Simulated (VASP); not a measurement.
The system is Be6S.

```
CELL_PARAMETERS angstrom
-2.82629 2.82629 2.79907
2.82629 -2.82629 2.79907
2.82629 2.82629 -2.79907
ATOMIC_POSITIONS crystal
Be 0.00000 0.70852 0.70852
Be 0.00000 0.29148 0.29148
Be 0.71165 0.71165 0.00000
Be 0.28835 0.28835 0.00000
Be 0.70852 0.00000 0.70852
Be 0.29148 0.00000 0.29148
S 0.00000 0.00000 0.00000
```

The cell was generated, and may not be a known phase.

- Program: VASP 6.6.1
- Task: relaxation of cell and atoms
- Functional: PBE
- Potentials or basis: VASP PAW PBE potentials, release 64 (Be, S)
- Cutoff: 600 eV
- k mesh: 4 × 4 × 4
- Occupations: gaussian, width 0.2 eV
- Spin: no spin polarisation

At the start: pressure 31.9 GPa; volume 12.78 Å³/atom.

**Question.** Where does the relaxation end?

**Answer.** Over 6 steps the energy falls by 1116.4 meV/atom and the volume is 14.72 Å³/atom (+15.2 %); space group Im-3m (No. 229, to 0.1 Å) before and after.

Step by step:
| step | energy change (eV) | largest force (eV/Å) | pressure (GPa) | volume (Å³) |
| --- | --- | --- | --- | --- |
| 1 | 0.0000 | 9.3432 | 31.91 | 89.43 |
| 2 | -6.0090 | 4.5257 | -4.15 | 126.55 |
| 3 | -7.6403 | 0.7359 | -4.15 | 111.88 |
| 4 | -7.7895 | 0.1959 | -1.65 | 106.09 |
| 5 | -7.7911 | 0.3139 | -1.34 | 105.50 |
| 6 | -7.8145 | 0.0595 | -0.38 | 103.06 |

Final structure:
```
CELL_PARAMETERS angstrom
-2.94981 2.94981 2.96102
2.94981 -2.94981 2.96102
2.94981 2.94981 -2.96102
ATOMIC_POSITIONS crystal
Be 0.00000 0.65807 0.65807
Be 0.00000 0.34193 0.34193
Be 0.65811 0.65811 0.00000
Be 0.34189 0.34189 0.00000
Be 0.65807 0.00000 0.65807
Be 0.34193 0.00000 0.34193
S 0.00000 0.00000 0.00000
```

Caveat: the k points lie up to 0.38 Å⁻¹ apart in the final cell; the volume moved by over 15 % at a fixed basis, so the end points are rough; the highest band isn't always empty, so the run may have too few bands; the relaxation stopped at a loose force limit of 0.08 eV/Å, so its end isn't a converged minimum.

The PBE cell relaxation behind this (7 atoms in its input) took 1.9 min of wall time on one MPI rank of Intel Xeon 8481C. Command: `mpirun -np 1 vasp_std > vasp.out`. The host was shared, so the time is rough.

A second look at the settings:

There is a warning in the output of the VASP run above:

```
Your highest band is occupied at some k-points! Unless you are
performing a calculation for an insulator or semiconductor, without
unoccupied bands, you have included TOO FEW BANDS!! Please increase
the parameter NBANDS in file INCAR to ensure that the highest band
is unoccupied at all k-points. It is always recommended to include
a few unoccupied bands to accelerate the convergence of
molecular-dynamics runs (even for insulators or semiconductors),
since the presence of unoccupied bands improves wavefunction
prediction and helps to suppress 'band-crossings'.
```

With 13 bands the highest one wasn't always empty. A run without an empty band can't tell whether further states should be occupied, and if they should, its results are off.

So the calculation was run again with this line in the INCAR, all else as before:

```
NBANDS = 19
```

The warning no longer appears.

|  | first run | second run |
| --- | --- | --- |
| relaxed volume per atom (Å³) | 14.72 | 14.72 |

Here the values hardly move, which could only be known by checking.

Both runs used VASP 6.6.1, the later one in a build with local bug fixes. The second took 158 s on one core of an Intel Xeon Platinum 8375C, on a shared host.
